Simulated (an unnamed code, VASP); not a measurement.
One calculation of GeAs5, two programs

File INCAR:

```
SYSTEM = GeAs5
ALGO = Normal ; EDIFF = 1E-6
EDIFFG = -0.04 ; ENCUT = 600
GGA = PE ; IBRION = 2
ISIF = 3 ; ISMEAR = 0
LASPH = .TRUE. ; LCHARG = .FALSE.
LREAL = .FALSE. ; LWAVE = .FALSE.
NELM = 80 ; NSW = 90
PREC = Accurate ; SIGMA = 0.1
```

Contents of KPOINTS:

```
k-points
0
G
  3 3 4
  0 0 0
```

POSCAR

```
GeAs5
1.0
    6.1006963800      0.0000000000      0.0000000000
   -3.0503481900      5.2833580400      0.0000000000
    0.0000000000      0.0000000000      5.7347039300
Ge As
1 5
Direct
    0.0000000000      0.0000000000      0.0000000000
    0.6781055900      0.0000000000      0.5000000000
    0.3218944100      0.3218944100      0.5000000000
    0.0000000000      0.6781055900      0.5000000000
    0.6666666700      0.3333333300      0.0000000000
    0.3333333300      0.6666666700      0.0000000000
```

Input for the unnamed code:

```yaml
crystal:
  lattice:
    - [6.10069638, 0.0, 0.0]
    - [-3.05034819, 5.28335804, 0.0]
    - [0.0, 0.0, 5.73470393]
  atoms:
    - { symbol: Ge, position: [0.0, 0.0, 0.0] }
    - { symbol: As, position: [0.67810559, 0.0, 0.5] }
    - { symbol: As, position: [0.32189441, 0.32189441, 0.5] }
    - { symbol: As, position: [0.0, 0.67810559, 0.5] }
    - { symbol: As, position: [0.66666667, 0.33333333, 0.0] }
    - { symbol: As, position: [0.33333333, 0.66666667, 0.0] }
basis:
  ecutwfc: 420
kpoints:
  mp_grid: { grid: [3, 3, 4] }
hamiltonian:
  xc: pbe
scf:
  occupations: { method: gaussian, width: 0.1 }
  lower_state_search: "off"
output:
  forces: true
  stress: true
  eigenvalues: true
relax:
  adjacent_minimum: "off"
  f_tol: 0.04
  max_steps: 70
  cell: { stress_tol: 0.4 }
```

Change from the starting cell: species swapped into the Ca5Mg type (P-62m, No. 189).

Alike in both runs: task relaxation of cell and atoms; functional PBE; k mesh 3 × 3 × 4; occupations gaussian, width 0.1 eV; no spin polarisation.

|  | VASP | unnamed code |
| --- | --- | --- |
| version | VASP 6.6.1 | unnamed code |
| potentials or method | VASP PAW PBE potentials, release 64 (Ge_d, As), cutoff 600 eV | scalar-relativistic, plane waves, PAW |
| valence electrons in the cell | 39 | 89 |

The unnamed code gave:

| Quantity | Value |
| --- | --- |
| gap on the k mesh at the Fermi level, each at its own relaxed structure (eV) | none |
| relaxed volume (Å³/atom) | 20.31 |
| relaxed cell length with the largest relative difference (Å) | 5.325 |

**Question.** Estimate VASP's values.

**Answer.** gap on the k mesh at the Fermi level, each at its own relaxed structure (eV): none; relaxed volume (Å³/atom): 20.31; relaxed cell length with the largest relative difference (Å): 5.337.

A gap of «none» marks a metal or a gap that the smearing closes. VASP's potentials hold 39 valence electrons a cell and the unnamed code's 89, so a difference there can come from the potentials and not from the codes.

The k mesh is coarse, so the values compare programs but aren't converged. Noted on VASP's run: the volume moved by over 15 %; too few bands were computed for a metal, which may touch its energy and stress.

Run times:

|  | unnamed code | VASP |
| --- | --- | --- |
| wall time | 49 s | not given |
| run on | 1 thread | 1 core |
| processor | Intel Xeon 6975P-C (Granite Rapids) | Intel Xeon 6975P-C (Granite Rapids) |
| launch command | `dft run input.yaml --threads 1 --pin off --max-ram 2560MiB --backend cpu --events-out ev --progress --plain --runs-dir out` | `mpirun -np 1 vasp_std > vasp.out` |

Each run was timed once on a shared host, so it is rough. The unnamed code's time covers its whole relaxation, of 8 steps. The unnamed code was a development build.

A closer look at the VASP input:

There is a warning in the output of the VASP run above:

```
Your highest band is occupied at some k-points! Unless you are
performing a calculation for an insulator or semiconductor, without
unoccupied bands, you have included TOO FEW BANDS!! Please increase
the parameter NBANDS in file INCAR to ensure that the highest band
is unoccupied at all k-points. It is always recommended to include
a few unoccupied bands to accelerate the convergence of
molecular-dynamics runs (even for insulators or semiconductors),
since the presence of unoccupied bands improves wavefunction
prediction and helps to suppress 'band-crossings'.
```

With 23 bands the highest one wasn't always empty. A run without an empty band can't tell whether further states should be occupied, and if they should, its results are off.

The run was repeated with this line in the INCAR, all else as before:

```
NBANDS = 33
```

The warning no longer appears.

|  | first run | second run |
| --- | --- | --- |
| energy per atom, σ → 0 (eV) | -4.2666 | -4.2704 |
| relaxed volume per atom (Å³) | 20.31 | 20.31 |
| relaxed length of the third cell vector (Å) | 5.337 | 5.333 |

With the change the energy per atom falls by 0.0038 eV. As far as this setting goes, the second run's values are the better ones. But the second run ends far from its input cell, whose plane waves it kept, so it should be relaxed again from there. The other settings and the input cell are as before, and weren't tested.

Both runs used VASP 6.6.1, the later one in a build with local bug fixes that don't change this comparison.
